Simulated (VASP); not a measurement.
# MgO (P6_3/mmc) in VASP: a series of runs, part 2 of 2

VASP 6.6.1. Earlier steps stand in the parts before.

### Step 4. Single point, PBE

INCAR

```
ALGO = Normal ; EDIFF = 1E-6
ENCUT = 600 ; GGA = PE
GGA_COMPAT = False ; ISIF = 2
ISMEAR = -1 ; LASPH = True
LCHARG = True ; LELF = True
LREAL = False ; LVHAR = True
LWAVE = False ; NBANDS = 24
NELM = 120 ; PREC = Accurate
SIGMA = 0.5
```

KPOINTS

```
k-points
0
Gamma
  6 6 4
```

POSCAR

```
MgO
1.0
    3.4840197850      0.0000000000      0.0000000000
   -1.7420098925      3.0172496411      0.0000000000
    0.0000000000      0.0000000000      4.1853204440
Mg O
2 2
Direct
    0.3333333333      0.6666666667      0.2500000000
    0.6666666667      0.3333333333      0.7500000000
    0.6666666667      0.3333333333      0.2500000000
    0.3333333333      0.6666666667      0.7500000000
```

Potentials or basis: VASP PAW PBE potentials, release 64 (Mg_sv, O).

On the command line:

```console
> cat potpaw_PBE.64/Mg_sv/POTCAR potpaw_PBE.64/O/POTCAR > POTCAR
> mpirun -np 1 vasp_std > vasp.out
```

OUTCAR:

```text
EDIFF = 1E-6
   ENCUT = 600
   GGA = PE
   ISIF = 2
   ISMEAR = -1
   LASPH = True
   LREAL = False
   NELM = 120
   PREC = Accurate

 ion  position               nearest neighbor table
   1  0.333  0.667  0.250-   3 2.01   3 2.01   3 2.01   4 2.09   4 2.09
   2  0.667  0.333  0.750-   4 2.01   4 2.01   4 2.01   3 2.09   3 2.09
   3  0.667  0.333  0.250-   1 2.01   1 2.01   1 2.01   2 2.09   2 2.09
   4  0.333  0.667  0.750-   2 2.01   2 2.01   2 2.01   1 2.09   1 2.09

  LATTYP: Found a hexagonal cell.
 ALAT       =     3.4840197850
 C/A-ratio  =     1.2012906649

  Lattice vectors:

 A1 = (   3.4840197850,   0.0000000000,   0.0000000000)
 A2 = (  -1.7420098925,   3.0172496411,   0.0000000000)
 A3 = (   0.0000000000,   0.0000000000,   4.1853204440)

Analysis of symmetry for initial positions (statically):
=====================================================================
 Subroutine PRICEL returns:
 Original cell was already a primitive cell.

 Routine SETGRP: Setting up the symmetry group for a
 hexagonal supercell.

 Subroutine GETGRP returns: Found 24 space group operations
[... 166 lines left out ...]

 E-fermi :   4.3800     XC(G=0): -10.3395

 val. band max:        1.7756145678   @ k =   0.0000   0.0000   0.0000
 cond. band min:       5.2265254984   @ k =   0.0000   0.0000   0.0000
 fundamental gap:      3.4509109306
 Fermi energy:         4.3800128164

 k-point     1 :       0.0000    0.0000    0.0000
  band No.  band energies     occupation
      1     -70.4468      2.00000
      2     -70.4339      2.00000
      3     -37.2440      2.00000
      4     -37.2238      2.00000
      5     -37.2238      2.00000
      6     -37.1967      2.00000
[... 556 lines left out ...]
     23      19.3059      0.00000
     24      19.3059      0.00000

------------------------ aborting loop because EDIFF is reached ----------------------------------------

  FORCE on cell =-STRESS in cart. coord.  units (eV):
  Direction    XX          YY          ZZ          XY          YZ          ZX
  --------------------------------------------------------------------------------------
  -------------------------------------------------------------------------------------
  Total        1.2059967      1.2059967      1.3644282      0.0000000      0.0000000      0.0000000
  in kB       43.9173497     43.9173497     49.6867636      0.0000000      0.0000000      0.0000000
  external PRESSURE =      45.8404877 kB  Pullay stress =       0.0000000 kB

 VOLUME and BASIS-vectors are now :
 -----------------------------------------------------------------------------
  energy-cutoff  :      600.00
  volume of cell :       44.00
      direct lattice vectors                 reciprocal lattice vectors
     3.484019785  0.000000000  0.000000000     0.287024776  0.165713832  0.000000000
    -1.742009893  3.017249641  0.000000000     0.000000000  0.331427664  0.000000000
     0.000000000  0.000000000  4.185320444     0.000000000  0.000000000  0.238930331

 POSITION                                       TOTAL-FORCE (eV/Angst)
 -----------------------------------------------------------------------------------
     -0.00000      2.01150      1.04633         0.000000      0.000000      0.000000
      1.74201      1.00575      3.13899         0.000000      0.000000      0.000000
      1.74201      1.00575      1.04633        -0.000000      0.000000      0.000000
     -0.00000      2.01150      3.13899         0.000000     -0.000000      0.000000
 -----------------------------------------------------------------------------------
    total drift:                                0.000000     -0.000000      0.000000

  FREE ENERGIE OF THE ION-ELECTRON SYSTEM (eV)
  ---------------------------------------------------
  free  energy   TOTEN  =       -23.6304560534 eV

  energy  without entropy=      -23.5922633365  energy(sigma->0) =      -23.61135969
```

OSZICAR:

```text
N       E                     dE             d eps       ncg     rms          rms(c)
DAV:   1     0.361281385251E+03    0.36128E+03   -0.22829E+04  1088   0.171E+03
DAV:   2     0.580051202649E+01   -0.35548E+03   -0.34383E+03  1200   0.512E+02
DAV:   3    -0.251076988275E+02   -0.30908E+02   -0.30376E+02  1672   0.116E+02
DAV:   4    -0.276027930048E+02   -0.24951E+01   -0.24916E+01  1136   0.307E+01
DAV:   5    -0.276911172321E+02   -0.88324E-01   -0.88322E-01  1296   0.411E+00    0.129E+01
DAV:   6    -0.236711798005E+02    0.40199E+01   -0.10206E+01  1104   0.202E+01    0.422E+00
DAV:   7    -0.236471773351E+02    0.24002E-01   -0.40042E-01  1240   0.449E+00    0.250E+00
DAV:   8    -0.236322146103E+02    0.14963E-01   -0.10903E-01  1080   0.290E+00    0.477E-01
DAV:   9    -0.236294497659E+02    0.27648E-02   -0.13547E-02  1448   0.801E-01    0.149E-01
DAV:  10    -0.236304314758E+02   -0.98171E-03   -0.14236E-03  1056   0.237E-01    0.457E-02
DAV:  11    -0.236304581750E+02   -0.26699E-04   -0.58789E-05  1200   0.649E-02    0.186E-02
DAV:  12    -0.236304556274E+02    0.25476E-05   -0.12408E-05  1200   0.380E-02    0.515E-03
DAV:  13    -0.236304568209E+02   -0.11935E-05   -0.37389E-06  1032   0.180E-02    0.516E-03
DAV:  14    -0.236304560534E+02    0.76752E-06   -0.13698E-06   832   0.726E-03
   1 F= -.23630456E+02 E0= -.23611360E+02  d E =-.381927E-01
```

stdout:

```text
POSCAR found type information on POSCAR MgO
 POSCAR found :  2 types and       4 ions
 scaLAPACK will be used
 LDA part: xc-table for (Slater+PW92), standard interpolation
 POSCAR, INCAR and KPOINTS ok, starting setup
 FFT: planning ... GRIDC
 FFT: planning ... GRID_SOFT
 FFT: planning ... GRID
 WAVECAR not read
 entering main loop
```

Run time: 27 s. Hardware: 1 thread of Intel Xeon Platinum 8488C (Sapphire Rapids), shared host; peak memory 0.17 GiB.

What came out:

```
Free energy            : -23.6305 eV
Pressure               : 4.6 GPa
Band gap on the k mesh : 3.45 eV, direct
```

Caveat: the cutoff is under 1.25 times the usual one of these potentials, so pressure, stress and relaxed cells hold a basis-set (Pulay) error. PBE gaps usually lie below the measured ones, often by a third to a half.

### Step 5. Single point, LDA

INCAR

```
PREC = Accurate
ENCUT = 600
EDIFF = 1E-6
ISMEAR = 0
SIGMA = 0.01
LREAL = F
LASPH = T
NELM = 120
ALGO = Normal
ISIF = 2
LWAVE = F
LCHARG = F
NBANDS = 24
GGA_COMPAT = F
```

KPOINTS

```
regular mesh
0
Gamma
  6 6 4
```

POSCAR is that of step 4.

Potentials or basis: VASP PAW LDA potentials, release 64 (Mg_sv, O).

On the command line:

```console
> cat potpaw_LDA.64/Mg_sv/POTCAR potpaw_LDA.64/O/POTCAR > POTCAR
> mpirun -np 1 vasp_std > vasp.out
```

OUTCAR:

```text
PREC = Accurate
   ENCUT = 600
   EDIFF = 1E-6
   ISMEAR = 0
   LREAL = F
   LASPH = T
   NELM = 120
   ISIF = 2

 ion  position               nearest neighbor table
   1  0.333  0.667  0.250-   3 2.01   3 2.01   3 2.01   4 2.09   4 2.09
   2  0.667  0.333  0.750-   4 2.01   4 2.01   4 2.01   3 2.09   3 2.09
   3  0.667  0.333  0.250-   1 2.01   1 2.01   1 2.01   2 2.09   2 2.09
   4  0.333  0.667  0.750-   2 2.01   2 2.01   2 2.01   1 2.09   1 2.09

  LATTYP: Found a hexagonal cell.
 ALAT       =     3.4840197850
 C/A-ratio  =     1.2012906649

  Lattice vectors:

 A1 = (   3.4840197850,   0.0000000000,   0.0000000000)
 A2 = (  -1.7420098925,   3.0172496411,   0.0000000000)
 A3 = (   0.0000000000,   0.0000000000,   4.1853204440)

Analysis of symmetry for initial positions (statically):
=====================================================================
 Subroutine PRICEL returns:
 Original cell was already a primitive cell.

 Routine SETGRP: Setting up the symmetry group for a
 hexagonal supercell.

 Subroutine GETGRP returns: Found 24 space group operations
 (whereof 12 operations were pure point group operations)
 out of a pool of 24 trial point group operations.

The static configuration has the point symmetry D_3d.
 The point group associated with its full space group is D_6h.

Analysis of symmetry for dynamics (positions and initial velocities):
=====================================================================
 Subroutine PRICEL returns:
 Original cell was already a primitive cell.

 Routine SETGRP: Setting up the symmetry group for a
 hexagonal supercell.

 Subroutine GETGRP returns: Found 24 space group operations
 (whereof 12 operations were pure point group operations)
 out of a pool of 24 trial point group operations.
[... 116 lines left out ...]
   EFERMI =   0.00;   METHOD = LEGACY
   ISMEAR =     0;   SIGMA  =   0.01  broadening in eV -4-tet -1-fermi 0-gaus
   EFERMI_NEDOS =   21; number of points for ismear=-14 and -15
   IALGO  =     38    algorithm
   IMIX   =      4    mixing-type and parameters
     AMIX     =   0.40;   BMIX     =  1.00
     AMIX_MAG =   1.60;   BMIX_MAG =  1.00
  volume/ion in A,a.u.               =      11.00        74.23
  Fermi-wavevector in a.u.,A,eV,Ry     =   1.472260  2.782169 29.491318  2.167551
  Thomas-Fermi vector in A             =   2.587297
   LORBIT       =      0    0 simple, 1 ext, 2 COOP (PROOUT), +10 PAW based schemes
   GGA     = CA    functional components
   LHFCALC =     F    Hartree Fock is set to
   AEXX    =    0.0000 exact exchange contribution
   IVDW    =     0    specifies the selected vdW correction
   LEPSILON=     F    determine dielectric tensor
   LRPA    =     F    only Hartree local field effects (RPA)
 non-spin polarized calculation
 Gauss-broadening in eV      SIGMA  =   0.01
  energy-cutoff  :      600.00
  volume of cell :       44.00
 maximum number of plane-waves:      1479
 NGX is ok and might be reduce to    28
   NGX = 13   NGY = 13   NGZ = 17

 number of electron      31.9999998 magnetization

 Free energy of the ion-electron system (eV)
  ---------------------------------------------------
  ext. energy  EPLUGINS =         0.00000000
  ---------------------------------------------------
  free energy    TOTEN  =       -26.16391338 eV

  energy without entropy =      -26.16391338  energy(sigma->0) =      -26.16391338

 E-fermi :   1.5342     XC(G=0): -10.8896

 val. band max:        1.4313757134   @ k =   0.0000   0.0000   0.0000
 cond. band min:       4.7731444590   @ k =   0.0000   0.0000   0.0000
 fundamental gap:      3.3417687456
 Fermi energy:         1.5342452061

 k-point     1 :       0.0000    0.0000    0.0000
  band No.  band energies     occupation
      1     -69.8714      2.00000
      2     -69.8574      2.00000
      3     -37.4087      2.00000
      4     -37.3861      2.00000
      5     -37.3861      2.00000
      6     -37.3576      2.00000
[... 556 lines left out ...]
     23      18.7029      0.00000
     24      18.7029      0.00000

------------------------ aborting loop because EDIFF is reached ----------------------------------------

  FORCE on cell =-STRESS in cart. coord.  units (eV):
  Direction    XX          YY          ZZ          XY          YZ          ZX
  --------------------------------------------------------------------------------------
  -------------------------------------------------------------------------------------
  Total       -0.9841576     -0.9841576     -1.1555532      0.0000000      0.0000000      0.0000000
  in kB      -35.8388974    -35.8388974    -42.0804082      0.0000000      0.0000000      0.0000000
  external PRESSURE =     -37.9194010 kB  Pullay stress =       0.0000000 kB

 VOLUME and BASIS-vectors are now :
 -----------------------------------------------------------------------------
  energy-cutoff  :      600.00
  volume of cell :       44.00
      direct lattice vectors                 reciprocal lattice vectors
     3.484019785  0.000000000  0.000000000     0.287024776  0.165713832  0.000000000
    -1.742009893  3.017249641  0.000000000     0.000000000  0.331427664  0.000000000
     0.000000000  0.000000000  4.185320444     0.000000000  0.000000000  0.238930331

 POSITION                                       TOTAL-FORCE (eV/Angst)
 -----------------------------------------------------------------------------------
     -0.00000      2.01150      1.04633        -0.000000      0.000000      0.000000
      1.74201      1.00575      3.13899         0.000000     -0.000000      0.000000
      1.74201      1.00575      1.04633         0.000000     -0.000000      0.000000
     -0.00000      2.01150      3.13899        -0.000000      0.000000      0.000000
 -----------------------------------------------------------------------------------
    total drift:                                0.000000     -0.000000      0.000000

  FREE ENERGIE OF THE ION-ELECTRON SYSTEM (eV)
  ---------------------------------------------------
  free  energy   TOTEN  =       -26.1639133780 eV

  energy  without entropy=      -26.1639133780  energy(sigma->0) =      -26.16391338
```

OSZICAR:

```text
N       E                     dE             d eps       ncg     rms          rms(c)
DAV:   1     0.358628317477E+03    0.35863E+03   -0.22692E+04  1096   0.171E+03
DAV:   2     0.362165230997E+01   -0.35501E+03   -0.34314E+03  1200   0.510E+02
DAV:   3    -0.276619741081E+02   -0.31284E+02   -0.30723E+02  1712   0.116E+02
DAV:   4    -0.301436124307E+02   -0.24816E+01   -0.24775E+01  1064   0.308E+01
DAV:   5    -0.302387837071E+02   -0.95171E-01   -0.95167E-01  1248   0.479E+00    0.127E+01
DAV:   6    -0.263325608443E+02    0.39062E+01   -0.10009E+01  1104   0.203E+01    0.424E+00
DAV:   7    -0.262371248581E+02    0.95436E-01   -0.42877E-01  1176   0.459E+00    0.243E+00
DAV:   8    -0.261667772711E+02    0.70348E-01   -0.13224E-01  1120   0.282E+00    0.466E-01
DAV:   9    -0.261636809300E+02    0.30963E-02   -0.10747E-02  1424   0.709E-01    0.118E-01
DAV:  10    -0.261639258579E+02   -0.24493E-03   -0.75445E-04  1152   0.171E-01    0.287E-02
DAV:  11    -0.261639170055E+02    0.88524E-05   -0.23068E-05  1160   0.370E-02    0.188E-02
DAV:  12    -0.261639133926E+02    0.36129E-05   -0.84545E-06  1144   0.322E-02    0.314E-03
DAV:  13    -0.261639133780E+02    0.14614E-07   -0.98262E-07   704   0.819E-03
   1 F= -.26163913E+02 E0= -.26163913E+02  d E =-.431961E-50
```

Wall time 24 s (1 thread of AMD EPYC 9R45 (Zen 5), shared host); peak memory 0.12 GiB.

What came out:

```yaml
Free_energy: -26.1639 eV
Pressure: -3.8 GPa
Band_gap_on_the_k_mesh: 3.34 eV, direct
```

Levels at points of the mesh, in eV from the valence-band top:
```
           k point  band 14  band 15  band 16  band 17  band 18  band 19
(0.00, 0.00, 0.00)    -0.82    -0.82     0.00     3.34     9.26    12.04
(0.50, 0.00, 0.00)    -2.00    -1.32    -0.53     6.82     8.93     9.64
(0.00, 0.00, 0.50)    -1.31    -1.31    -1.31     6.34     6.34    12.63
(0.50, 0.00, 0.50)    -1.56    -0.84    -0.84     7.14     7.14    11.78
```

Caveat: the cutoff is under 1.25 times the usual one of these potentials, so pressure, stress and relaxed cells hold a basis-set (Pulay) error.

### Step 6. The runs side by side

```csv
level,potentials or basis,cutoff (eV),smearing,second run,gap on the mesh (eV),pressure (GPa)
LDA,"VASP PAW LDA potentials, release 64 (Mg, O)",520,gaussian 0.01 eV,-,3.33,-5.8
PBE,"VASP PAW PBE potentials, release 64 (Mg, O)",520,fermi-dirac 0.5 eV,-,3.44,4.1
PBE,"VASP PAW PBE potentials, release 64 (Mg_sv, O)",600,fermi-dirac 0.5 eV,valence_matched,3.45,4.6
LDA,"VASP PAW LDA potentials, release 64 (Mg_sv, O)",600,gaussian 0.01 eV,valence_matched,3.34,-3.8
```

Alike in all rows: task single point; no spin polarisation; cell as given; k mesh 6 × 6 × 4.

Caveats: the cutoff is under 1.25 times the usual one of these potentials, so pressure, stress and relaxed cells hold a basis-set (Pulay) error (some runs).

Absolute energies hang on the potentials; compare differences alone.

Checking the settings:

A setting needs another look in some of the VASP runs behind these results. With these potentials the plane-wave cutoff is too low for an accurate stress. An incomplete basis shows most in the stress, where it acts as a false pressure (Pulay stress), and so also in a relaxed cell. The usual choice for stresses is about 1.3 times the largest ENMAX.

Each run in the table below was done again with the change shown and all else as before. No other runs are compared here.

| run | change | quantity | first run | second run |
| --- | --- | --- | --- | --- |
| MgO, LDA, 6×6×4 mesh, Mg_sv | ENCUT 600 → 650 | pressure (GPa) | -3.79 | -4.11 |
| MgO, PBE, 6×6×4 mesh, Mg_sv | ENCUT 600 → 650 | pressure (GPa) | 4.58 | 4.30 |

As far as this setting goes, the second runs' values are the better ones. The other settings and the input cells are as before, and weren't tested. What the text above works out from the first values needs another look.

All runs used VASP 6.6.1, the later ones in a build with local bug fixes that don't change this comparison. The second runs took 12 s to 13 s each on one core of an Intel Xeon, on a shared host.
